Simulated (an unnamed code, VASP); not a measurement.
# TiTe2 in two plane-wave programs, part 2 of 2

One calculation is typed for both programs; each brings its own data sets. How far apart do they land? Of the first pair: The structure shown is the start of the unnamed-code relaxation below; VASP solves that cell, so the two are compared at the walk's first step.

VASP 6.6.1 and the unnamed code.

So far. Step 4 (Differences): The forces differ by 13 meV/Å r.m.s., which is 8.8 % of the r.m.s. force of 0.152 eV/Å (both taken over all components). Where the cell holds vacuum, a pressure given here is an average over it and none of the material. Step 6 (unnamed code: relaxation, LDA): This is the run of step 2 again, met here at its other cell.

## Step 7: VASP: single point, LDA, relaxed cell, pair 2

Level of this step: LDA, no spin polarisation; plane waves and PAW (Ti_sv, Te) (VASP).

The same cell, functional (in two slightly different forms), mesh and smearing now go to VASP, with its own data sets.

File INCAR:

```
SYSTEM = TiTe2
PREC = Accurate
ENCUT = 400
EDIFF = 1E-06
NELM = 120
ISMEAR = 0
SIGMA = 0.1
LREAL = .FALSE.
ALGO = Normal
GGA = PW92
NBANDS = 18
LASPH = .TRUE.
LORBIT = 11
LWAVE = .FALSE.
LCHARG = .FALSE.
ISIF = 2
LDIPOL = .TRUE.
IDIPOL = 3
DIPOL = 0.5 0.5 0.329
LVHAR = .TRUE.
GGA_COMPAT = .FALSE.
NELMDL = -8
KPAR = 2
```

File POSCAR:

```
TiTe2
1.0
    3.6259977115      0.0000000000      0.0000000000
   -1.8129988557      3.1402061322      0.0000000000
    0.0000000000      0.0000000000     30.4240000000
Ti Te
1 2
Direct
    0.0000000000      0.0000000000      0.3286878780
    0.3333333333      0.6666666667      0.3857894039
    0.6666666667      0.3333333333      0.2715863521
```

File KPOINTS:

```
Automatic mesh
0
Gamma
15 15 1
0 0 0
```

The projector-augmented-wave data sets are Ti_sv and Te (LDA family, release 64).

Started as:

```console
mpirun -np 2 vasp_std
```

Numbers of over 12 decimals in the logs are rounded to 6 here.

Output:

```text
[banner, memory and clock lines left out]
running    2 mpi-ranks, on    1 nodes
[...]
[... a notice as in an earlier step ...]

 LDA part: xc-table for (Slater(with rela. corr.)+PW92), standard interpolation
 POSCAR, INCAR and KPOINTS ok, starting setup
[...]
entering main loop
       N       E                     dE             d eps       ncg     rms          rms(c)
DAV:   1     0.138335065687E+03    0.13834E+03   -0.94156E+03  1196   0.811E+02
DAV:   2    -0.180263945849E+01   -0.14014E+03   -0.13793E+03  1310   0.215E+02
DAV:   3    -0.190648574601E+02   -0.17262E+02   -0.17195E+02  1778   0.674E+01
DAV:   4    -0.199710234254E+02   -0.90617E+00   -0.90277E+00  1318   0.153E+01
[...]
DAV:  25    -0.180665564670E+02   -0.39579E-05   -0.15445E-07   822   0.144E-03    0.877E-04
DAV:  26    -0.180665583675E+02   -0.19005E-05   -0.43129E-08   756   0.988E-04    0.117E-04
DAV:  27    -0.180665587388E+02   -0.37128E-06   -0.55844E-09   628   0.291E-04
   1 F= -.18066559E+02 E0= -.18063451E+02  d E =-.621578E-02
```

Parts of OUTCAR (step 7):

```text
  Total       -0.0135506     -0.0135506      0.0376764     -0.0000000      0.0000000      0.0000000
  in kB       -0.0626712     -0.0626712      0.1742521     -0.0000000      0.0000000      0.0000000
  external PRESSURE =       0.0163032 kB  Pullay stress =       0.0000000 kB

 POSITION                                       TOTAL-FORCE (eV/Angst)
 -----------------------------------------------------------------------------------
      0.00000      0.00000     10.00000        -0.000000      0.000000     -0.000000
     -0.00000      2.09347     11.73726         0.000000     -0.000000      0.032310
      1.81300      1.04674      8.26274         0.000000     -0.000000     -0.032310
 -----------------------------------------------------------------------------------
    total drift:                               -0.000000     -0.000000      0.000036

  FREE ENERGIE OF THE ION-ELECTRON SYSTEM (eV)
  ---------------------------------------------------
  free  energy   TOTEN  =       -18.0665587388 eV

  energy  without entropy=      -18.0603429541  energy(sigma->0) =      -18.06345085

[... 1 part as in an earlier step ...]

[... 2 further parts left out ...]
[key lines of the parts left out:]
E-fermi :  -2.2853
```

The run ends at a pressure of 0.00 GPa, with forces up to 0.032 eV/Å.

## Step 8: Differences

What differs besides the data sets and the points named for the pairs above, as far as they apply: the data sets hold 44 valence electrons in the unnamed code (on its PAW soft_1 files) and 24 in VASP. Total energies have different zeros and are not compared.

The largest component of a force difference here is 31 meV/Å. Where the cell holds vacuum, a pressure given here is an average over it and none of the material.

## Step 9: VASP: zone-centre phonons, LDA

Second derivatives magnify differences that forces hide, and they need a tight electronic threshold.

INCAR: that of step 7 with these lines changed.

```diff
@@ -2,7 +2,7 @@
 PREC = Accurate
-ENCUT = 400
-EDIFF = 1E-06
+ENCUT = 500
+EDIFF = 1E-08
 NELM = 120
-ISMEAR = 0
-SIGMA = 0.1
+ISMEAR = 1
+SIGMA = 0.2
 LREAL = .FALSE.
@@ -20,2 +20,3 @@
 LVHAR = .TRUE.
+IBRION = 8
 GGA_COMPAT = .FALSE.
```

File POSCAR:

```
TiTe2
1.0
    3.6289399246      0.0000000000      0.0000000000
   -1.8144699623      3.1427541635      0.0000000000
    0.0000000000      0.0000000000     30.4240000000
Ti Te
1 2
Direct
    0.0000000000      0.0000000000      0.3286878780
    0.3333333333      0.6666666667      0.3857238736
    0.6666666667      0.3333333333      0.2716518824
```

File KPOINTS:

```
Automatic mesh
0
Gamma
18 18 1
0 0 0
```

Started as:

```console
mpirun -np 2 vasp_std
```

Output:

```text
[... set-up lines as in an earlier step ...]
 entering main loop
       N       E                     dE             d eps       ncg     rms          rms(c)
DAV:   1     0.149065712453E+03    0.14907E+03   -0.10025E+04  1628   0.945E+02
DAV:   2    -0.415938206361E+00   -0.14948E+03   -0.14679E+03  1790   0.223E+02
DAV:   3    -0.188798763418E+02   -0.18464E+02   -0.18354E+02  2412   0.713E+01
DAV:   4    -0.199499352939E+02   -0.10701E+01   -0.10655E+01  1822   0.169E+01
[...]
DAV:  30    -0.180621863154E+02   -0.12799E-07    0.59314E-10   890   0.469E-05    0.537E-05
DAV:  31    -0.180621863267E+02   -0.11372E-07    0.54670E-10   928   0.480E-05    0.111E-05
DAV:  32    -0.180621863285E+02   -0.18113E-08    0.61969E-10   830   0.188E-05
   1 F= -.18062186E+02 E0= -.18062874E+02  d E =0.206417E-02
 Linear response reoptimize wavefunctions to high precision
DAV:   1    -0.180621863292E+02   -0.68076E-09    0.63420E-10   904   0.112E-05
DAV:   2    -0.180621863292E+02    0.10914E-10    0.62881E-10   834   0.537E-06
 Linear response DOF=           4
 Linear response progress:
[...]
RMM:  12    -0.410511903105E-01   -0.15943E-07   -0.44322E-09 15925   0.238E-04    0.184E-05
RMM:  13    -0.410512009871E-01   -0.10677E-07   -0.37705E-09 15789   0.139E-04    0.112E-05
RMM:  14    -0.410512097267E-01   -0.87397E-08   -0.25122E-08 15554   0.893E-05    0.201E-06
 first order change of Fermi-energy   0.19421E-03
 force on displaced ion       2 direction 1 :  -3.427  -0.002   0.000
 Linear response progress:
  Degree of freedom:   4/  4
       N       E                     dE             d eps       ncg     rms          rms(c)
RMM:   1    -0.115547529163E+00   -0.11555E+00   -0.84522E-02  2807   0.238E+00
RMM:   2    -0.855538501485E-01    0.29994E-01   -0.27913E-02  2806   0.602E-01    0.291E-01
RMM:   3    -0.804607611394E-01    0.50931E-02   -0.19198E-02  2740   0.514E-01    0.182E-01
RMM:   4    -0.783869269445E-01    0.20738E-02   -0.24106E-03  2570   0.307E-01    0.731E-02
[...]
RMM:  29    -0.787125514001E-01   -0.19700E-07    0.54664E-08  2541   0.354E-05    0.102E-06
RMM:  30    -0.787125582372E-01   -0.68371E-08    0.42247E-07  1963   0.348E-05    0.311E-07
RMM:  31    -0.787125594647E-01   -0.12274E-08    0.52493E-08  1838   0.347E-05    0.385E-07
 first order change of Fermi-energy   0.42493E+00
 force on displaced ion       2 direction 3 :   0.000   0.000  -3.319
 Linear response finished
```

Hardware: 2 MPI ranks of AMD EPYC 7R43 (Zen 3), shared host.

From OUTCAR (step 9):

```text
  Total        0.0417303      0.0417303      0.0856760      0.0000000      0.0000000      0.0000000
  in kB        0.1926884      0.1926884      0.3956062      0.0000000      0.0000000      0.0000000
  external PRESSURE =       0.2603277 kB  Pullay stress =       0.0000000 kB

 POSITION                                       TOTAL-FORCE (eV/Angst)
 -----------------------------------------------------------------------------------
      0.00000      0.00000     10.00000        -0.000000      0.000000      0.000000
     -0.00000      2.09517     11.73526         0.000000      0.000000      0.028172
      1.81447      1.04758      8.26474         0.000000     -0.000000     -0.028172
 -----------------------------------------------------------------------------------
    total drift:                               -0.000000     -0.000000      0.000008

[... 2 further parts left out ...]
```

Energies printed during the response cycles are not total energies of the cell.

## Step 10: unnamed code: zone-centre phonons, LDA

The same cell, functional (in two slightly different forms), mesh and smearing now go to the unnamed code, which takes its cutoff from its data sets.

The cell is taken from a series of runs on this material, whose earlier steps may have relaxed, scaled, displaced or heated it; both programs get it as it stands.

File input.yaml:

```yaml
crystal:
  lattice:
    - [3.6289399246, 0.0, 0.0]
    - [-1.8144699623, 3.1427541635, 0.0]
    - [0.0, 0.0, 30.424]
  atoms:
    - { symbol: Ti, position: [0.0, 0.0, 0.328687878] }
    - { symbol: Te, position: [0.3333333333, 0.6666666667, 0.3857238736] }
    - { symbol: Te, position: [0.6666666667, 0.3333333333, 0.2716518824] }
  periodic: [true, true, false]
kpoints:
  mp_grid: { grid: [18, 18, 1] }
hamiltonian:
  xc: lda
  pseudopotentials: { kind: paw, paw: { folder: soft_1 }, xc_functional: pbe }
scf:
  occupations: { method: methfessel_paxton, width: 0.2 }
output:
  eigenvalues: true
phonons:
  method: dfpt
```

Started as:

```console
dft run input.yaml --threads 4 --pin off --max-ram 16384MiB --backend cpu --events-out ev --progress --plain --runs-dir out
```

Output:

```text
[...]
ASR residual: 6.804e-5 → 0.000e0 eV/Å²; symmetrization residual: 7.178e-5 eV/Å²
  The last average, over the group as it would stand without the narrowing to the FFT grids, took up to 1.747e-5 eV/Å² of the zone centre's force constants
  ASR residual per site (eV/Å²): 3.95e-5 6.80e-5 3.34e-5
  Γ frequencies (cm⁻¹): 0.00 0.00 0.00 97.04 97.04 141.04 179.87 179.87 278.82
  non-analytic LO–TO correction: not included (Born effective charges unavailable; polar crystals: no LO–TO splitting at Γ)
[key lines of the parts left out:]
SCF converged after 11 iterations
Free energy (F): -16106.787213 eV
Fermi energy:    -4.989030 eV
```

Run time: 3.1 min. Hardware: 4 threads of Arm Neoverse V2, shared host; peak memory 2.6 GiB.

## Step 11: Side by side

What differs besides the data sets and the points named for the pairs above, as far as they apply: the data sets hold 44 valence electrons in the unnamed code (on its PAW soft_1 files) and 24 in VASP; the cutoff is 420 eV in the unnamed code and 500 eV in VASP. Total energies have different zeros and are not compared.

The two programs side by side:

```csv
quantity,unnamed code,VASP,difference
frequency 9 of the sorted lists (cm⁻¹),278.8,408.4,-129.6
```

That frequency is where the two lists differ most. Here are all the zone-centre modes by rising frequency (cm⁻¹; imaginary ones negative). Three are rigid translations and should lie at zero:

```csv
program,modes
unnamed code,"0.0, 0.0, 0.0, 97.0, 97.0, 141.0, 179.9, 179.9, 278.8"
VASP,"-102.2, -0.2, -0.2, 97.3, 97.3, 141.1, 180.8, 180.8, 408.4"
```

Not compared: the zone-centre modes one by one (VASP has an acoustic mode far from zero). Where the cell holds vacuum, a pressure given here is an average over it and none of the material.

## Step 12: Outcome

```json
{"r.m.s. force difference (single point, LDA, start cell, pair 1)": "13 meV/Å", "r.m.s. force difference (single point, LDA, relaxed cell, pair 2)": "15 meV/Å", "difference in frequency 9 of the sorted lists (zone-centre phonons, LDA)": "-130 cm⁻¹"}
```

What this shows: The r.m.s. force difference is 15 meV/Å (single point, LDA, relaxed cell, pair 2), beyond the 12 meV/Å picked in this series as the mark of a large difference. The data sets hold unlike numbers of valence electrons (44 in the unnamed code and 24 in VASP), so part of the differences may come from the potentials. Single point, LDA, start cell, pair 1, VASP with the data sets Ti and Te_sv_GW and a cutoff of 520 eV: r.m.s. force difference goes from 13 to 20 meV/Å. What causes the difference of the single point, LDA, relaxed cell, pair 2 pair stays open here. What causes the difference of the zone-centre phonons, LDA pair stays open here. 1 further pair of this series is not shown here. How closely two codes agree says nothing of how well the functional describes the real material.

## Correction: the dipole correction in a response run

The input of VASP's phonon run in step 9 combines linear response (IBRION = 8) with the dipole correction (LDIPOL). VASP doesn't warn of that, but in this version the combination can spoil the modes that move atoms along the normal. The modes show it: a free slab can be moved in any direction at no cost, so three of them must be zero, yet only two lie within 10 cm⁻¹ of zero.

The rerun leaves the dipole correction out. Changes to INCAR:

```diff
-LDIPOL = .TRUE.
-IDIPOL = 3
-DIPOL = 0.5 0.5 0.329
-LVHAR = .TRUE.
-KPAR = 2
+KPAR = 16
```

KPAR shares the k points among the ranks. The runs of the test:

| run | LDIPOL |
| --- | --- |
| first run | on |
| rerun | off |
| finite displacements | on |

The modes in cm⁻¹, with imaginary ones negative and each column sorted, so that a row need not be the same vibration throughout:

| no. | first run | rerun | finite displacements | unnamed code, unchanged |
| --- | --- | --- | --- | --- |
| 1 | -102.2 | -0.1 | 0.0 | 0.0 |
| 2 | -0.2 | -0.1 | 0.0 | 0.0 |
| 3 | -0.2 | 0.0 | 0.0 | 0.0 |
| 4 | 97.3 | 97.3 | 97.2 | 97.0 |
| 5 | 97.3 | 97.3 | 97.2 | 97.0 |
| 6 | 141.1 | 141.0 | 141.0 | 141.0 |
| 7 | 180.8 | 180.6 | 180.5 | 179.9 |
| 8 | 180.8 | 180.6 | 180.5 | 179.9 |
| 9 | 408.4 | 279.2 | 279.0 | 278.8 |

Finite displacements (IBRION = 6) are an independent check, and do work with the dipole correction. Row by row, the rerun and that check differ by at most 0.3 cm⁻¹. The first run was on 2 MPI ranks of AMD EPYC 7R43 (Zen 3), shared host. The new runs used another build of VASP 6.6.1, on 16 MPI ranks of AMD EPYC (Zen 4) in a virtual machine, shared host.

Row by row, the first run and the rerun differ most at no. 1 (-102.2 against -0.1 cm⁻¹) and no. 9 (408.4 against 279.2 cm⁻¹). Row by row, the rerun and the unnamed code differ by at most 0.8 cm⁻¹. The new values replace the first ones. The other numbers above are still those of the first settings.

[Lines on the potential files, build, host, timing and source positions are cut from VASP's logs without a mark.]

[Logs are printed without paths, hosts, clocks, repeated set-up lines and the standing remarks that a program may print on its own settings, such as how far it seeks lower states.]

[Hosts, paths, dates, database ids (printed as entryN), source tags and the programs' standing remarks are cut or masked in the printed files.]

[VASP runs that did not converge can be left out without a line of their own.]
